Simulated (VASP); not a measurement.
## Pb: surface energy and work function by face

How do surface energy, work function and relaxation of Pb depend on the face?

Calculated with VASP 6.6.1; PBEsol; plane waves and PAW (Pb).

### 1. The structure

It takes space group Fm-3m (No. 225, cubic). Conventional cell: a = 4.950 Å, b = 4.950 Å, c = 4.950 Å, α = 90.00°, β = 90.00°, γ = 90.00°. Nearest to Pb lie 12 Pb at 3.50 Å.

### 2. The bulk reference, job relaxation, k-mesh 13×13×13

The bulk crystal is relaxed first, so that the slabs are cut at this functional's lattice.

The input, INCAR:

```
SYSTEM = Pb
PREC = Accurate
ENCUT = 420
EDIFF = 1E-06
NELM = 120
ISMEAR = 1
SIGMA = 0.15
LREAL = .FALSE.
ALGO = Normal
GGA = PS
NBANDS = 8
LORBIT = 11
LWAVE = .FALSE.
LCHARG = .FALSE.
KPAR = 4
IBRION = 2
NSW = 30
ISIF = 3
EDIFFG = -0.01
POTIM = 0.4
```

The input, POSCAR:

```
Pb
1.0
    0.0000000000      2.4750000000      2.4750000000
    2.4750000000      0.0000000000      2.4750000000
    2.4750000000      2.4750000000      0.0000000000
Pb
1
Direct
    0.0000000000      0.0000000000      0.0000000000
```

The input, KPOINTS:

```
Automatic mesh
0
Gamma
13 13 13
0 0 0
```

The projector-augmented-wave data sets are Pb (PBE family, release 64).

Command:

```console
> mpirun -np 4 vasp_std
```

Log:

```text
[banner, memory and clock lines left out]
running    4 mpi-ranks, on    1 nodes
 distrk:  each k-point on    1 cores,    4 groups
 distr:  one band on    1 cores,    1 groups

 POSCAR found type information on POSCAR Pb
 POSCAR found :  1 types and       1 ions
|                                                                             |
|               ----> ADVICE to this user running VASP <----                  |
|                                                                             |
|     You enforced a specific xc type in the INCAR file but a different       |
|     [... a line on the potential file left out ...]
|     I HOPE YOU KNOW WHAT YOU ARE DOING!                                     |
|                                                                             |

 LDA part: xc-table for (Slater+PW92), standard interpolation
 POSCAR, INCAR and KPOINTS ok, starting setup
 FFT: planning ... GRIDC
 FFT: planning ... GRID_SOFT
 FFT: planning ... GRID
 WAVECAR not read
 entering main loop
       N       E                     dE             d eps       ncg     rms          rms(c)
DAV:   1     0.420628175915E+00    0.42063E+00   -0.12969E+03  1344   0.313E+02
DAV:   2    -0.396918599751E+01   -0.43898E+01   -0.42468E+01  1824   0.311E+01
DAV:   3    -0.401374403594E+01   -0.44558E-01   -0.44523E-01  1680   0.341E+00
DAV:   4    -0.401381680623E+01   -0.72770E-04   -0.72770E-04  2144   0.147E-01
DAV:   5    -0.401381685389E+01   -0.47667E-07   -0.47786E-07  1760   0.272E-03    0.489E+00
DAV:   6    -0.400611112259E+01    0.77057E-02   -0.20173E-03  1816   0.157E-01    0.300E+00
DAV:   7    -0.400159423616E+01    0.45169E-02   -0.56047E-03  1544   0.264E-01    0.221E-01
DAV:   8    -0.400165089870E+01   -0.56663E-04   -0.64635E-05  2224   0.442E-02    0.349E-02
DAV:   9    -0.400165083887E+01    0.59828E-07   -0.18932E-06  1808   0.579E-03
   1 F= -.40016508E+01 E0= -.40014193E+01  d E =-.400165E+01
 curvature:   0.00 expect dE= 0.000E+00 dE for cont linesearch  0.000E+00
 trial: gam= 0.00000 g(F)=  0.573E-68 g(S)=  0.169E-02 ort = 0.000E+00 (trialstep = 0.100E+01)
 search vector abs. value=  0.169E-02
 bond charge predicted
       N       E                     dE             d eps       ncg     rms          rms(c)
DAV:   1    -0.400326733662E+01   -0.16164E-02   -0.26004E-02  1736   0.568E-01    0.204E-01
DAV:   2    -0.400278404120E+01    0.48330E-03   -0.51166E-04  1608   0.123E-01    0.101E-01
DAV:   3    -0.400253145814E+01    0.25258E-03   -0.61995E-04  1648   0.850E-02    0.813E-02
DAV:   4    -0.400253184632E+01   -0.38818E-06   -0.54745E-06  1976   0.140E-02
   2 F= -.40025318E+01 E0= -.40023069E+01  d E =-.881007E-03
 trial-energy change:   -0.000881  1 .order   -0.000879   -0.001691   -0.000068
 step:   1.0421(harm=  1.0421)  dis= 0.00000  next Energy=    -4.002532 (dE=-0.881E-03)
 reached required accuracy - stopping structural energy minimisation
```

Run time: 3 s. Hardware: 4 MPI ranks of Intel Xeon 6975P-C (Granite Rapids), shared host; peak memory 0.55 GiB.

Lines that name or quote the potential files are left out of all logs, and their timing lines are given in words.

Parts of OUTCAR (step 2):

```text
ion  position               nearest neighbor table
   1  0.000  0.000  0.000-

  LATTYP: Found a face centered cubic cell.
 ALAT       =     4.9500000000

 Subroutine GETGRP returns: Found 48 space group operations
 (whereof 48 operations were pure point group operations)

The static configuration has the point symmetry O_h .

 Found     84 irreducible k-points:

   k-points           NKPTS =     84   k-points in BZ     NKDIM =     84   number of bands    NBANDS=      8

   dimension x,y,z NGX =    24 NGY =   24 NGZ =   24
   dimension x,y,z NGXF=    48 NGYF=   48 NGZF=   48

   ENCUT  =  420.0 eV  30.87 Ry    5.56 a.u.   5.85  5.85  5.85*2*pi/ulx,y,z

   NELECT =       4.0000    total number of electrons

 k-points in reciprocal lattice and weights: Automatic mesh
   0.00000000  0.00000000  0.00000000       0.000
   0.07692308  0.00000000  0.00000000       0.004
   0.15384615  0.00000000  0.00000000       0.004
   0.23076923  0.00000000  0.00000000       0.004
   0.30769231  0.00000000  0.00000000       0.004
   0.38461538  0.00000000  0.00000000       0.004
   0.46153846  0.00000000  0.00000000       0.004
   0.07692308  0.07692308  0.00000000       0.003
   0.15384615  0.07692308  0.00000000       0.011
[...]
-0.30769231  0.46153846  0.15384615       0.011
  -0.30769231  0.46153846  0.23076923       0.011

 average (electrostatic) potential at core
       1 -42.4120

 E-fermi :   5.0044

 k-point     1 :       0.0000    0.0000    0.0000
  band No.  band energies     occupation
      1      -6.9173      2.00000
      2      12.4822      0.00000
      3      12.4822      0.00000
      4      12.4822      0.00000
      5      14.7291      0.00000
      6      16.3656      0.00000
    ...

 k-point     2 :       0.0769    0.0000    0.0000
  band No.  band energies     occupation
      1      -6.8016      2.00000
      2      11.0993      0.00000
      3      12.3315      0.00000
      4      12.3315      0.00000
      5      14.4287      0.00000
      6      16.8550      0.00000
    ...

 k-point     3 :       0.1538    0.0000    0.0000
  band No.  band energies     occupation
      1      -6.4554      2.00000
      2       8.7025      0.00000
      3      11.9644      0.00000
      4      11.9644      0.00000
      5      14.1075      0.00000
      6      17.4865      0.00000
    ...

  Total       -0.0048796     -0.0048796     -0.0048796      0.0000000      0.0000000     -0.0000000
  in kB       -0.2614768     -0.2614768     -0.2614768      0.0000000      0.0000000     -0.0000000
  external PRESSURE =      -0.2614768 kB  Pullay stress =       0.0000000 kB

  energy-cutoff  :      420.00
  volume of cell :       29.90
      direct lattice vectors                 reciprocal lattice vectors
    -0.000000000  2.463457749  2.463457749    -0.202966745  0.202966745  0.202966745
     2.463457749  0.000000000  2.463457749     0.202966745 -0.202966745  0.202966745
     2.463457749  2.463457749 -0.000000000     0.202966745  0.202966745 -0.202966745

 POSITION                                       TOTAL-FORCE (eV/Angst)
 -----------------------------------------------------------------------------------
      2.46346      2.46346     -0.00000         0.000000      0.000000     -0.000000
 -----------------------------------------------------------------------------------
    total drift:                               -0.000000     -0.000000     -0.000000

  FREE ENERGIE OF THE ION-ELECTRON SYSTEM (eV)
  ---------------------------------------------------
  free  energy   TOTEN  =        -4.0025318463 eV

  energy  without entropy=       -4.0018569353  energy(sigma->0) =       -4.00230688

 reached required accuracy - stopping structural energy minimisation

 total charge
# of ion       s       p       d       tot
------------------------------------------
    1        1.735   1.342   0.077   3.155

[... 3 further parts left out ...]
```

CONTCAR:

```
Pb
   1.00000000000000
    -0.0000000000000000    2.4634577490554044    2.4634577490554044
     2.4634577490554044    0.0000000000000000    2.4634577490554044
     2.4634577490554044    2.4634577490554044   -0.0000000000000000
  Pb
     1
Direct
     0.0000000000000000    0.0000000000000000    1.0000000000000000
```

The PAW data sets were made with PBE, which is usual practice but a small mismatch for other functionals. The data set Pb keeps the semicore shell frozen, which is cheaper and a little less accurate. The run keeps the 48 symmetry operations of its start, so it cannot find a distortion of lower symmetry.

The steps of the relaxation:

```
step  energy less that of the first step (eV)  largest force (eV/Å)  pressure (GPa)  volume (Å³)
   1                                   0.0000                0.0000           -0.64        30.32
   2                                  -0.0009                0.0000           -0.03        29.90
```

```
conventional cell, symmetrised  before  after  change
                         a (Å)   4.950  4.927  -0.5 %
                         b (Å)   4.950  4.927  -0.5 %
                         c (Å)   4.950  4.927  -0.5 %
              volume (Å³/atom)   30.32  29.90  -1.4 %
```

Final coordinates:

```cif
data_structure
_symmetry_space_group_name_H-M 'P 1'
_symmetry_Int_Tables_number 1
_cell_length_a 3.4839
_cell_length_b 3.4839
_cell_length_c 3.4839
_cell_angle_alpha 60.000
_cell_angle_beta 60.000
_cell_angle_gamma 60.000
_cell_volume 29.90
loop_
_atom_site_label
_atom_site_type_symbol
_atom_site_fract_x
_atom_site_fract_y
_atom_site_fract_z
_atom_site_occupancy
Pb1 Pb 0.00000 0.00000 0.00000 1
```

Numbers from this step:

```
electronic cycles                               : 13
electrons                                       : 4
free energy (TOTEN)                             : -4.003 eV
energy at zero smearing                         : -4.002 eV
Fermi energy                                    : 5.004 eV
labelled metallic, from the levels on this mesh : yes
```

The run ended after 2 ionic steps, 0.001 eV below its first step, once forces and stress met EDIFFG = -0.01.

Energy at zero smearing: -4.00231 eV.

### 3. The bulk reference, job self-consistent run, k-mesh 16×16×16

The input, INCAR:

```
SYSTEM = Pb
PREC = Normal
ENCUT = 320
EDIFF = 1E-06
NELM = 120
ISMEAR = 1
SIGMA = 0.15
LREAL = .FALSE.
ALGO = Fast
GGA = PS
NBANDS = 8
LORBIT = 11
LWAVE = .FALSE.
LCHARG = .FALSE.
KPAR = 4
```

The input, POSCAR:

```
Pb
1.0
    0.0000000000      2.4634577491      2.4634577491
    2.4634577491      0.0000000000      2.4634577491
    2.4634577491      2.4634577491      0.0000000000
Pb
1
Direct
    0.0000000000      0.0000000000      0.0000000000
```

The input, KPOINTS:

```
Automatic mesh
0
Gamma
16 16 16
0 0 0
```

Command:

```console
> mpirun -np 4 vasp_std
```

Log:

```text
[banner, memory and clock lines left out]
running    4 mpi-ranks, on    1 nodes
 distrk:  each k-point on    1 cores,    4 groups
 distr:  one band on    1 cores,    1 groups

 POSCAR found type information on POSCAR Pb
 POSCAR found :  1 types and       1 ions
 [... a notice as in an earlier step ...]

 LDA part: xc-table for (Slater+PW92), standard interpolation
 POSCAR, INCAR and KPOINTS ok, starting setup
 FFT: planning ... GRIDC
 FFT: planning ... GRID_SOFT
 FFT: planning ... GRID
 WAVECAR not read
 entering main loop
       N       E                     dE             d eps       ncg     rms          rms(c)
DAV:   1    -0.460523669909E+00   -0.46052E+00   -0.10888E+03  2328   0.244E+02
DAV:   2    -0.398790002893E+01   -0.35274E+01   -0.33967E+01  3264   0.268E+01
DAV:   3    -0.401982095050E+01   -0.31921E-01   -0.31773E-01  2776   0.277E+00
DAV:   4    -0.401988462179E+01   -0.63671E-04   -0.63671E-04  3768   0.134E-01
DAV:   5    -0.401988469775E+01   -0.75959E-07   -0.76622E-07  2904   0.251E-03    0.506E+00
RMM:   6    -0.401172917672E+01    0.81555E-02   -0.13002E-03  2391   0.157E-01    0.308E+00
RMM:   7    -0.400692605917E+01    0.48031E-02   -0.54113E-03  2615   0.310E-01    0.222E-01
RMM:   8    -0.400701632732E+01   -0.90268E-04   -0.37076E-04  2922   0.993E-02    0.135E-01
RMM:   9    -0.400702150821E+01   -0.51809E-05   -0.22453E-05  2711   0.225E-02    0.154E-02
RMM:  10    -0.400702320930E+01   -0.17011E-05   -0.46193E-06  2604   0.996E-03    0.114E-02
RMM:  11    -0.400702256603E+01    0.64327E-06   -0.89980E-07  2239   0.470E-03
   1 F= -.40070226E+01 E0= -.40070620E+01  d E =0.118363E-03
```

Run time: 1.8 s. Hardware: 4 MPI ranks; peak memory 0.45 GiB; 4.4 s of CPU time.

From OUTCAR (step 3):

```text
  LATTYP: Found a face centered cubic cell.
 ALAT       =     4.9269154982

The static configuration has the point symmetry O_h .

 Found    145 irreducible k-points:

   k-points           NKPTS =    145   k-points in BZ     NKDIM =    145   number of bands    NBANDS=      8

   dimension x,y,z NGX =    16 NGY =   16 NGZ =   16
   dimension x,y,z NGXF=    32 NGYF=   32 NGZF=   32

   ENCUT  =  320.0 eV  23.52 Ry    4.85 a.u.   5.08  5.08  5.08*2*pi/ulx,y,z

   NELECT =       4.0000    total number of electrons

 E-fermi :   4.9789

 k-point     1 :       0.0000    0.0000    0.0000
  band No.  band energies     occupation
      1      -6.9193      2.00000
      2      12.4814      0.00000
      3      12.4814      0.00000
      4      12.4814      0.00000
      5      14.7278      0.00000
      6      16.3632      0.00000
    ...

 k-point     2 :       0.0625    0.0000    0.0000
  band No.  band energies     occupation
      1      -6.8429      2.00000
      2      11.4980      0.00000
      3      12.3799      0.00000
      4      12.3799      0.00000
      5      14.4961      0.00000
      6      16.7208      0.00000
    ...

  Total       -0.0072216     -0.0072216     -0.0072216     -0.0000000      0.0000000      0.0000000
  in kB       -0.3869686     -0.3869686     -0.3869686     -0.0000000      0.0000000      0.0000000
  external PRESSURE =      -0.3869686 kB  Pullay stress =       0.0000000 kB

  energy-cutoff  :      320.00
  volume of cell :       29.90
      direct lattice vectors                 reciprocal lattice vectors
     0.000000000  2.463457749  2.463457749    -0.202966745  0.202966745  0.202966745
     2.463457749  0.000000000  2.463457749     0.202966745 -0.202966745  0.202966745
     2.463457749  2.463457749  0.000000000     0.202966745  0.202966745 -0.202966745

 POSITION                                       TOTAL-FORCE (eV/Angst)
 -----------------------------------------------------------------------------------
      0.00000      0.00000      0.00000         0.000000      0.000000     -0.000000
 -----------------------------------------------------------------------------------
    total drift:                                0.000000     -0.000000      0.000000

  FREE ENERGIE OF THE ION-ELECTRON SYSTEM (eV)
  ---------------------------------------------------
  free  energy   TOTEN  =        -4.0070225660 eV

  energy  without entropy=       -4.0071409292  energy(sigma->0) =       -4.00706202

 total charge
# of ion       s       p       d       tot
------------------------------------------
    1        1.736   1.342   0.077   3.154

[... 2 parts as in an earlier step ...]

[... 6 further parts left out ...]
```

This step gave:

| Quantity | Value |
| --- | --- |
| electronic cycles | 11 |
| free energy (TOTEN) | -4.007 eV |
| Fermi energy | 4.979 eV |

Energy at zero smearing: -4.00706 eV.

The run ends at a pressure of -0.04 GPa.

[end of part 1 of 5]

[Lines on the potential files, build, host, timing and source positions are cut from VASP's logs without a mark.]

[Logs are printed without paths, hosts, clocks, repeated set-up lines and the standing remarks that a program may print on its own settings, such as how far it seeks lower states.]

[Hosts, paths, dates, database ids (printed as entryN), source tags and the programs' standing remarks are cut or masked in the printed files.]

[Runs that stopped without an error message from VASP are left out.]

[In band tables of VASP the shares of atoms and orbitals are scaled to a sum of 1 inside the atoms' spheres.]
